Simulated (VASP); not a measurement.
# Vibrations of GaP: a test of the settings

How far do the zone-centre frequencies of GaP depend on the numerical settings? The starting structure is a measured crystal structure from the Crystallography Open Database.

Method: Kohn-Sham DFT with plane waves and PAW; LDA, in VASP 6.6.1.

### Step 1. The starting structure

Symmetry: F-43m, No. 216, cubic system. Conventional cell: a = 5.451 Å, b = 5.451 Å, c = 5.451 Å, α = 90.00°, β = 90.00°, γ = 90.00°. Nearest to Ga lie 4 P at 2.36 Å. P has 4 Ga at 2.36 Å nearest. Farther neighbours are not listed.

### Step 2. Reference modes

The cell comes from a relaxation at this level, not shown (39.20 Å³).

Input file INCAR:

```
SYSTEM = GaP
PREC = Accurate
ENCUT = 450
EDIFF = 1E-08
NELM = 100
ISMEAR = 0
SIGMA = 0.03
LREAL = .FALSE.
ALGO = Normal
GGA = CA
NBANDS = 15
LORBIT = 11
LWAVE = .FALSE.
LCHARG = .FALSE.
KPAR = 4
IBRION = 8
LEPSILON = .TRUE.
ISIF = 2
```

Input file POSCAR:

```
GaP
1.0
    0.0000000000      2.6962180289      2.6962180289
    2.6962180289      0.0000000000      2.6962180289
    2.6962180289      2.6962180289      0.0000000000
Ga P
1 1
Direct
    0.0000000000      0.0000000000      0.0000000000
    0.7500000000      0.7500000000      0.7500000000
```

Input file KPOINTS:

```
Automatic mesh
0
Gamma
10 10 10
0 0 0
```

Potentials, in the order of the species: Ga_d and P (LDA family, release 64).

Started as:

```sh
> mpirun -np 4 vasp_std
```

What it wrote:

```text
[banner, memory and clock lines left out]
running    4 mpi-ranks, on    1 nodes
 distrk:  each k-point on    1 cores,    4 groups
 distr:  one band on    1 cores,    1 groups

 POSCAR found type information on POSCAR GaP
 POSCAR found :  2 types and       2 ions
 LDA part: xc-table for (Slater(with rela. corr.)+CA(PZ))
 , standard interpolation
 POSCAR, INCAR and KPOINTS ok, starting setup
 FFT: planning ... GRIDC
 FFT: planning ... GRID_SOFT
 FFT: planning ... GRID
 WAVECAR not read
 entering main loop
       N       E                     dE             d eps       ncg     rms          rms(c)
DAV:   1     0.768714154945E+02    0.76871E+02   -0.85155E+03  1434   0.160E+03
DAV:   2    -0.464962906734E+01   -0.81521E+02   -0.77774E+02  1599   0.308E+02
DAV:   3    -0.106901285056E+02   -0.60405E+01   -0.60196E+01  1795   0.682E+01
DAV:   4    -0.107838640549E+02   -0.93736E-01   -0.93715E-01  1758   0.916E+00
DAV:   5    -0.107857474786E+02   -0.18834E-02   -0.18833E-02  1874   0.113E+00    0.449E+00
DAV:   6    -0.105077501396E+02    0.27800E+00   -0.38771E-01  2177   0.113E+01    0.290E+00
DAV:   7    -0.104573080554E+02    0.50442E-01   -0.93154E-02  1815   0.223E+00    0.107E+00
DAV:   8    -0.104526791578E+02    0.46289E-02   -0.12303E-02  1852   0.128E+00    0.211E-01
DAV:   9    -0.104526410281E+02    0.38130E-04   -0.10422E-03  2065   0.420E-01    0.628E-02
DAV:  10    -0.104526382664E+02    0.27617E-05   -0.52484E-05  2202   0.895E-02    0.247E-02
DAV:  11    -0.104526443693E+02   -0.61029E-05   -0.88676E-06  1789   0.440E-02    0.753E-03
DAV:  12    -0.104526441649E+02    0.20434E-06   -0.50886E-07  1873   0.783E-03    0.505E-03
DAV:  13    -0.104526441413E+02    0.23588E-07   -0.20284E-07  1831   0.456E-03    0.915E-04
DAV:  14    -0.104526441405E+02    0.87948E-09   -0.93783E-09  1256   0.119E-03
   1 F= -.10452644E+02 E0= -.10452644E+02  d E =-.704077E-24
 Linear response reoptimize wavefunctions to high precision
DAV:   1    -0.104526441406E+02   -0.10368E-09   -0.18735E-09  1442   0.418E-04
DAV:   2    -0.104526441406E+02   -0.22737E-10   -0.23834E-10   992   0.145E-04
 Linear response G [H, r] |phi>, progress :
  Direction:   1
       N       E                     dE             d eps       ncg     rms
RMM:   1    -0.407186344476E+02   -0.40719E+02    0.16417E+02  1633   0.239E+02
RMM:   2    -0.495005955921E+02   -0.87820E+01   -0.16947E+01  2934   0.351E+01
RMM:   3    -0.506557794293E+02   -0.11552E+01   -0.60917E-01  2916   0.863E+00
RMM:   4    -0.508643015911E+02   -0.20852E+00   -0.58436E-01  3053   0.234E+00
RMM:   5    -0.508112516036E+02    0.53050E-01    0.85175E-02  3046   0.603E-01
RMM:   6    -0.508202213248E+02   -0.89697E-02    0.50065E-03  3090   0.201E-01
RMM:   7    -0.508197459144E+02    0.47541E-03    0.10706E-02  3114   0.722E-02
RMM:   8    -0.508209047555E+02   -0.11588E-02   -0.71226E-04  3161   0.295E-02
RMM:   9    -0.508208677844E+02    0.36971E-04   -0.31063E-04  3157   0.132E-02
RMM:  10    -0.508208373901E+02    0.30394E-04   -0.10627E-06  3103   0.694E-03
RMM:  11    -0.508208373903E+02   -0.17010E-09    0.23854E-07  2759   0.435E-03
RMM:  12    -0.508208403047E+02   -0.29144E-05   -0.29052E-05  2369   0.313E-03
RMM:  13    -0.508208401337E+02    0.17097E-06   -0.26635E-05  1988   0.265E-03
RMM:  14    -0.508208390492E+02    0.10845E-05   -0.16025E-05  1772   0.240E-03
RMM:  15    -0.508208399632E+02   -0.91394E-06   -0.25182E-05  1649   0.228E-03
RMM:  16    -0.508208404830E+02   -0.51989E-06   -0.30282E-05  1607   0.221E-03
RMM:  17    -0.508208390478E+02    0.14353E-05   -0.15423E-05  1578   0.226E-03
 Linear response G [H, r] |phi>, progress :
  Direction:   2
       N       E                     dE             d eps       ncg     rms
RMM:   1    -0.398621368984E+02   -0.39862E+02    0.13753E+02  1650   0.239E+02
RMM:   2    -0.507437670190E+02   -0.10882E+02   -0.11359E+01  2924   0.342E+01
RMM:   3    -0.524346030886E+02   -0.16908E+01   -0.62338E-01  2871   0.850E+00
RMM:   4    -0.526478385342E+02   -0.21324E+00   -0.59101E-01  3040   0.233E+00
RMM:   5    -0.525958429795E+02    0.51996E-01    0.84522E-02  3018   0.582E-01
RMM:   6    -0.526047773417E+02   -0.89344E-02    0.52462E-03  3070   0.192E-01
RMM:   7    -0.526043165690E+02    0.46077E-03    0.10708E-02  3114   0.696E-02
RMM:   8    -0.526054730029E+02   -0.11564E-02   -0.68290E-04  3146   0.284E-02
RMM:   9    -0.526054377599E+02    0.35243E-04   -0.30245E-04  3127   0.123E-02
RMM:  10    -0.526054074006E+02    0.30359E-04    0.77793E-06  3098   0.651E-03
RMM:  11    -0.526054067764E+02    0.62415E-06    0.15240E-05  2762   0.375E-03
RMM:  12    -0.526054097738E+02   -0.29974E-05   -0.14319E-05  2418   0.269E-03
RMM:  13    -0.526054097770E+02   -0.31775E-08   -0.14316E-05  1978   0.204E-03
RMM:  14    -0.526054101173E+02   -0.34033E-06   -0.17680E-05  1750   0.188E-03
RMM:  15    -0.526054100649E+02    0.52390E-07   -0.17139E-05  1608   0.172E-03
RMM:  16    -0.526054097006E+02    0.36435E-06   -0.13537E-05  1562   0.177E-03
RMM:  17    -0.526054101114E+02   -0.41085E-06   -0.17595E-05  1526   0.166E-03
RMM:  18    -0.526054099755E+02    0.13593E-06   -0.17631E-05  1459   0.171E-03
 Linear response G [H, r] |phi>, progress :
  Direction:   3
       N       E                     dE             d eps       ncg     rms
[...]
RMM:  13    -0.112960237375E+01    0.50719E-06    0.44378E-08  4696   0.115E-04    0.650E-06
 change of polarisation eV/A/(eV/A) component  1 :     2.142     0.671     0.359
 dielectric tensor                  component  1 :    10.886     3.096     1.657
 Linear response to external field, progress :
  Direction:   2
       N       E                     dE             d eps       ncg     rms          rms(c)
RMM:   1    -0.122900168056E+00   -0.12290E+00    0.51647E+00  5606   0.840E+00
RMM:   2    -0.114491586662E+01   -0.10220E+01   -0.66793E-02 10170   0.175E+00    0.146E+00
RMM:   3    -0.109956741104E+01    0.45348E-01   -0.30544E-02 10316   0.101E+00    0.839E-01
RMM:   4    -0.111950707764E+01   -0.19940E-01   -0.26108E-02 10451   0.926E-01    0.158E-01
RMM:   5    -0.112616057877E+01   -0.66535E-02   -0.16711E-03 10679   0.267E-01    0.366E-02
RMM:   6    -0.112945358976E+01   -0.32930E-02   -0.16969E-04 10684   0.864E-02    0.268E-02
RMM:   7    -0.112948346814E+01   -0.29878E-04   -0.29693E-05 10647   0.307E-02    0.215E-03
RMM:   8    -0.112963397919E+01   -0.15051E-03   -0.82942E-06 10994   0.993E-03    0.802E-04
RMM:   9    -0.112960895898E+01    0.25020E-04   -0.40546E-07 10903   0.382E-03    0.296E-04
RMM:  10    -0.112960750737E+01    0.14516E-05   -0.54549E-07 10803   0.146E-03    0.100E-04
RMM:  11    -0.112960446895E+01    0.30384E-05    0.22052E-07 10423   0.636E-04    0.740E-05
RMM:  12    -0.112960329111E+01    0.11778E-05    0.32695E-08  8298   0.257E-04    0.235E-05
RMM:  13    -0.112960299809E+01    0.29302E-06    0.20395E-07  4760   0.116E-04    0.599E-06
 change of polarisation eV/A/(eV/A) component  2 :     0.617     2.142     0.351
 dielectric tensor                  component  2 :     2.846    10.886     1.622
 Linear response to external field, progress :
  Direction:   3
       N       E                     dE             d eps       ncg     rms          rms(c)
RMM:   1    -0.124275910544E+00   -0.12428E+00    0.51509E+00  5602   0.840E+00
RMM:   2    -0.114492899867E+01   -0.10207E+01   -0.66980E-02 10170   0.175E+00    0.146E+00
RMM:   3    -0.109956409394E+01    0.45365E-01   -0.30640E-02 10316   0.101E+00    0.839E-01
RMM:   4    -0.111950601364E+01   -0.19942E-01   -0.26141E-02 10458   0.927E-01    0.158E-01
RMM:   5    -0.112615312930E+01   -0.66471E-02   -0.16643E-03 10682   0.267E-01    0.366E-02
RMM:   6    -0.112945557711E+01   -0.33024E-02   -0.16676E-04 10682   0.863E-02    0.268E-02
RMM:   7    -0.112948455250E+01   -0.28975E-04   -0.27756E-05 10649   0.306E-02    0.214E-03
RMM:   8    -0.112963460804E+01   -0.15006E-03   -0.78430E-06 11013   0.988E-03    0.803E-04
RMM:   9    -0.112960995228E+01    0.24656E-04   -0.86484E-07 10885   0.378E-03    0.297E-04
RMM:  10    -0.112960864684E+01    0.13054E-05   -0.56065E-07 10815   0.145E-03    0.993E-05
RMM:  11    -0.112960571932E+01    0.29275E-05    0.28133E-08 10413   0.632E-04    0.746E-05
RMM:  12    -0.112960441088E+01    0.13084E-05   -0.11552E-07  8382   0.256E-04    0.231E-05
RMM:  13    -0.112960398953E+01    0.42135E-06    0.46137E-08  4728   0.115E-04    0.597E-06
 change of polarisation eV/A/(eV/A) component  3 :     0.507     0.523     2.142
 dielectric tensor                  component  3 :     2.339     2.413    10.886
 Linear response DOF=           2
 Linear response progress:
  Degree of freedom:   1/  2
       N       E                     dE             d eps       ncg     rms          rms(c)
RMM:   1    -0.167197587388E+00   -0.16720E+00    0.11556E-01  6453   0.864E+00
RMM:   2    -0.165194133351E+00    0.20035E-02   -0.27152E-02  9841   0.141E+00    0.565E-02
RMM:   3    -0.165477514616E+00   -0.28338E-03   -0.36707E-03 10351   0.403E-01    0.428E-02
RMM:   4    -0.165332748890E+00    0.14477E-03   -0.83286E-04 10799   0.136E-01    0.126E-02
RMM:   5    -0.165311810232E+00    0.20939E-04   -0.11464E-04 10950   0.363E-02    0.396E-03
RMM:   6    -0.165311181145E+00    0.62909E-06   -0.55247E-05 10628   0.129E-02    0.930E-04
RMM:   7    -0.165309255983E+00    0.19252E-05   -0.22342E-05 10740   0.524E-03    0.127E-04
RMM:   8    -0.165306992032E+00    0.22640E-05   -0.11536E-05 10774   0.223E-03    0.481E-05
RMM:   9    -0.165306127365E+00    0.86467E-06   -0.59030E-06 10801   0.939E-04    0.273E-05
RMM:  10    -0.165305664397E+00    0.46297E-06   -0.18577E-06 10947   0.432E-04    0.836E-06
RMM:  11    -0.165305559128E+00    0.10527E-06   -0.10571E-06 10862   0.205E-04    0.470E-06
RMM:  12    -0.165305484842E+00    0.74286E-07   -0.10069E-06 10967   0.105E-04    0.200E-06
RMM:  13    -0.165305408581E+00    0.76261E-07   -0.53571E-07 10803   0.570E-05    0.518E-07
RMM:  14    -0.165305402433E+00    0.61484E-08   -0.34424E-07  9782   0.351E-05    0.400E-07
RMM:  15    -0.165305412229E+00   -0.97962E-08   -0.18987E-07  9401   0.248E-05    0.106E-07
RMM:  16    -0.165305415401E+00   -0.31724E-08   -0.11174E-07  6727   0.200E-05    0.175E-07
RMM:  17    -0.165305417327E+00   -0.19254E-08   -0.39700E-08  6210   0.178E-05    0.792E-08
 first order change of Fermi-energy   0.57540E-04
 force on displaced ion       1 direction 1 : -10.492   0.000   0.000
 Born effective charge ion    1 direction 1 :   2.058   0.000   0.000
 Linear response progress:
  Degree of freedom:   2/  2
       N       E                     dE             d eps       ncg     rms          rms(c)
RMM:   1    -0.507858037051E-01   -0.50786E-01    0.54704E-03 11755   0.182E+00
RMM:   2    -0.473451728930E-01    0.34406E-02   -0.59192E-03  9300   0.529E-01    0.123E-01
RMM:   3    -0.473839975002E-01   -0.38825E-04   -0.56471E-04 10306   0.173E-01    0.594E-02
RMM:   4    -0.476464185592E-01   -0.26242E-03   -0.12415E-04 10063   0.649E-02    0.115E-02
RMM:   5    -0.476579188829E-01   -0.11500E-04   -0.22342E-05 10792   0.220E-02    0.703E-03
RMM:   6    -0.476397678272E-01    0.18151E-04   -0.24734E-06 10097   0.776E-03    0.395E-03
RMM:   7    -0.476398768809E-01   -0.10905E-06    0.48331E-07 10673   0.294E-03    0.740E-04
RMM:   8    -0.476378445567E-01    0.20323E-05    0.22786E-07 10353   0.967E-04    0.137E-04
RMM:   9    -0.476375632505E-01    0.28131E-06    0.10734E-07 10698   0.293E-04    0.168E-05
RMM:  10    -0.476375577238E-01    0.55267E-08    0.74129E-08 10386   0.104E-04    0.427E-06
 first order change of Fermi-energy   0.70789E-04
 force on displaced ion       2 direction 1 : -10.482   0.000   0.000
 Born effective charge ion    2 direction 1 :  -2.099   0.000   0.000
 Born effective charges drift removed
 Linear response finished
```

Run time: 2.9 min. Hardware: 4 MPI ranks of Intel Xeon Platinum 8259CL at 2.50GHz (Skylake/Cascade Lake), shared host; peak memory 1.3 GiB.

The logs omit lines about the potential files and the build; timing stands in the text.

OUTCAR, selected parts (step 2):

```text
ion  position               nearest neighbor table
   1  0.000  0.000  0.000-   2 2.33   2 2.33   2 2.33   2 2.33
   2  0.750  0.750  0.750-   1 2.33   1 2.33   1 2.33   1 2.33

  LATTYP: Found a face centered cubic cell.
 ALAT       =     5.3924360578

 Subroutine GETGRP returns: Found 24 space group operations
 (whereof 24 operations were pure point group operations)

The static configuration has the point symmetry T_d .

 Found     47 irreducible k-points:

   k-points           NKPTS =     47   k-points in BZ     NKDIM =     47   number of bands    NBANDS=     15

   dimension x,y,z NGX =    28 NGY =   28 NGZ =   28
   dimension x,y,z NGXF=    56 NGYF=   56 NGZF=   56

   ENCUT  =  450.0 eV  33.07 Ry    5.75 a.u.   6.60  6.60  6.60*2*pi/ulx,y,z

   NELECT =      18.0000    total number of electrons

 k-points in reciprocal lattice and weights: Automatic mesh
   0.00000000  0.00000000  0.00000000       0.001
   0.10000000  0.00000000  0.00000000       0.008
   0.20000000  0.00000000  0.00000000       0.008
   0.30000000  0.00000000  0.00000000       0.008
   0.40000000  0.00000000  0.00000000       0.008
   0.50000000  0.00000000  0.00000000       0.004
   0.10000000  0.10000000  0.00000000       0.006
   0.20000000  0.10000000  0.00000000       0.024
   0.30000000  0.10000000  0.00000000       0.024
[...]
-0.30000000  0.40000000  0.20000000       0.024
  -0.30000000  0.50000000  0.20000000       0.012

 average (electrostatic) potential at core
       1 -66.2676       2 -84.3164

  Total       -0.0052179     -0.0052179     -0.0052179      0.0000000      0.0000000     -0.0000000
  in kB       -0.2132605     -0.2132605     -0.2132605      0.0000000      0.0000000     -0.0000000
  external PRESSURE =      -0.2132605 kB  Pullay stress =       0.0000000 kB

  energy-cutoff  :      450.00
  volume of cell :       39.20
      direct lattice vectors                 reciprocal lattice vectors
     0.000000000  2.696218029  2.696218029    -0.185444943  0.185444943  0.185444943
     2.696218029  0.000000000  2.696218029     0.185444943 -0.185444943  0.185444943
     2.696218029  2.696218029  0.000000000     0.185444943  0.185444943 -0.185444943

 POSITION                                       TOTAL-FORCE (eV/Angst)
 -----------------------------------------------------------------------------------
      0.00000      0.00000      0.00000         0.000000      0.000000      0.000000
      4.04433      4.04433      4.04433        -0.000000     -0.000000     -0.000000
 -----------------------------------------------------------------------------------
    total drift:                               -0.000000     -0.000000     -0.000000

 MACROSCOPIC STATIC DIELECTRIC TENSOR (including local field effects in DFT)
 ------------------------------------------------------
          10.886034     0.000000     0.000000
           0.000000    10.886034    -0.000000
           0.000000    -0.000000    10.886034
 ------------------------------------------------------

 PIEZOELECTRIC TENSOR (including local field effects)  for field in x, y, z        (C/m^2)
          XX          YY          ZZ          XY          YZ          ZX
  --------------------------------------------------------------------------------
  x     0.00000    -0.00000     0.00000     0.00000     0.77648     0.00000
  y    -0.00000    -0.00000     0.00000    -0.00000     0.00000     0.77648
  z     0.00000     0.00000     0.00000     0.77648    -0.00000     0.00000

 BORN EFFECTIVE CHARGES (including local field effects) (in |e|, cummulative output)
 ---------------------------------------------------------------------------------
 ion    1
    1     2.08114     0.00000     0.00000
    2     0.00000     2.08114    -0.00000
    3     0.00000     0.00000     2.08114
 ion    2
    1    -2.08114     0.00000    -0.00000
    2    -0.00000    -2.08114     0.00000
    3     0.00000    -0.00000    -2.08114

 Eigenvectors and eigenvalues of the dynamical matrix
 ----------------------------------------------------

   1 f  =   10.931023 THz    68.681643 2PiTHz  364.619679 cm-1    45.207058 meV
             X         Y         Z           dx          dy          dz
      0.000000  0.000000  0.000000     0.000000    0.554803    0.000000
      4.044327  4.044327  4.044327     0.000000   -0.831982    0.000000

   2 f  =   10.931023 THz    68.681643 2PiTHz  364.619679 cm-1    45.207058 meV
             X         Y         Z           dx          dy          dz
      0.000000  0.000000  0.000000    -0.554803    0.000000    0.000000
      4.044327  4.044327  4.044327     0.831982    0.000000    0.000000

   3 f  =   10.931023 THz    68.681643 2PiTHz  364.619679 cm-1    45.207058 meV
             X         Y         Z           dx          dy          dz
      0.000000  0.000000  0.000000     0.000000    0.000000   -0.554803
      4.044327  4.044327  4.044327     0.000000    0.000000    0.831982

   4 f/i=    0.002487 THz     0.015627 2PiTHz    0.082960 cm-1     0.010286 meV
             X         Y         Z           dx          dy          dz
      0.000000  0.000000  0.000000     0.831982    0.000000    0.000000
      4.044327  4.044327  4.044327     0.554803    0.000000    0.000000

   5 f/i=    0.002487 THz     0.015627 2PiTHz    0.082960 cm-1     0.010286 meV
             X         Y         Z           dx          dy          dz
      0.000000  0.000000  0.000000     0.000000   -0.831982    0.000000
      4.044327  4.044327  4.044327     0.000000   -0.554803    0.000000

   6 f/i=    0.002487 THz     0.015627 2PiTHz    0.082960 cm-1     0.010286 meV
             X         Y         Z           dx          dy          dz
      0.000000  0.000000  0.000000     0.000000    0.000000    0.831982
      4.044327  4.044327  4.044327     0.000000    0.000000    0.554803

 MACROSCOPIC STATIC DIELECTRIC TENSOR IONIC CONTRIBUTION
 ------------------------------------------------------
           1.906393     0.000000     0.000000
           0.000000     1.906393    -0.000000
           0.000000    -0.000000     1.906393
 ------------------------------------------------------

 ELASTIC MODULI CONTR FROM IONIC RELAXATION (kBar)
 Direction    XX          YY          ZZ          XY          YZ          ZX
 --------------------------------------------------------------------------------
 XX          -0.0000      0.0000      0.0000     -0.0000      0.0000      0.0000
 YY           0.0000     -0.0000      0.0000     -0.0000     -0.0000     -0.0000
 ZZ           0.0000      0.0000     -0.0000      0.0000     -0.0000      0.0000
 XY          -0.0000     -0.0000      0.0000   -231.5630      0.0000      0.0000
 YZ           0.0000     -0.0000     -0.0000      0.0000   -231.5630      0.0000
 ZX           0.0000     -0.0000      0.0000      0.0000      0.0000   -231.5630
 --------------------------------------------------------------------------------

 PIEZOELECTRIC TENSOR IONIC CONTR  for field in x, y, z        (C/m^2)
          XX          YY          ZZ          XY          YZ          ZX
  --------------------------------------------------------------------------------
  x     0.00000    -0.00000    -0.00000    -0.00000    -0.62519     0.00000
  y     0.00000    -0.00000     0.00000     0.00000    -0.00000    -0.62519
  z    -0.00000    -0.00000     0.00000    -0.62519     0.00000     0.00000
```

Energies printed during the response cycles are not total energies of the cell.

Reference: the zone-centre mode is T2 364.6 cm⁻¹.

### Going back: too coarse a k mesh for the dielectric tensor

The dielectric tensor of the phonon run in step 2 comes from a 10×10×10 mesh. It converges far more slowly with the k mesh than the energy does, because the transitions with the least energy weigh most and often lie in a small part of the zone. VASP doesn't warn of that, so only denser meshes can show it.

The rerun has a denser mesh (without the modes, to save time). Changes to INCAR:

```diff
-KPAR = 4
+KPAR = 16
-IBRION = 8
```

KPOINTS:

```
Automatic mesh
0
Gamma
20 20 20
0 0 0
```

KPAR shares the k points among the ranks. The runs side by side:

| run | k mesh | ε∞ xx | Born charge xx of the first Ga (e) | Born charge xx of the first P (e) | wall time |
| --- | --- | --- | --- | --- | --- |
| first run | 10×10×10 | 10.886 | 2.081 | -2.081 | 2.9 min |
| the same again | 10×10×10 | 10.886 | 2.081 | -2.081 | 85 s |
| test | 15×15×15 | 10.600 | 2.065 | -2.065 | 2.1 min |
| rerun | 20×20×20 | 10.577 | 2.063 | -2.063 | 4.3 min |

The last step of the series changes these results by at most 0.024 in ε∞ and 0.002 e, which is about how well the rerun is converged in this setting. The first run was on 4 MPI ranks of Intel Xeon Platinum 8259CL at 2.50GHz (Skylake/Cascade Lake), shared host. The new runs used another build of VASP 6.6.1, on 16 MPI ranks of AMD EPYC (Zen 3) in a virtual machine, shared host.

ε∞ xx goes from 10.886 to 10.577 (-2.8 %). These values supersede the first ones. Other numbers and conclusions above still rest on the first settings, and may be off too.

(Continued in part 2 of 2.)

[Lines on the potential files, build, host, timing and source positions are cut from VASP's logs without a mark.]

[Logs are printed without paths, hosts, clocks, repeated set-up lines and the standing remarks that a program may print on its own settings, such as how far it seeks lower states.]

[Hosts, paths, dates, database ids (printed as entryN), source tags and the programs' standing remarks are cut or masked in the printed files.]
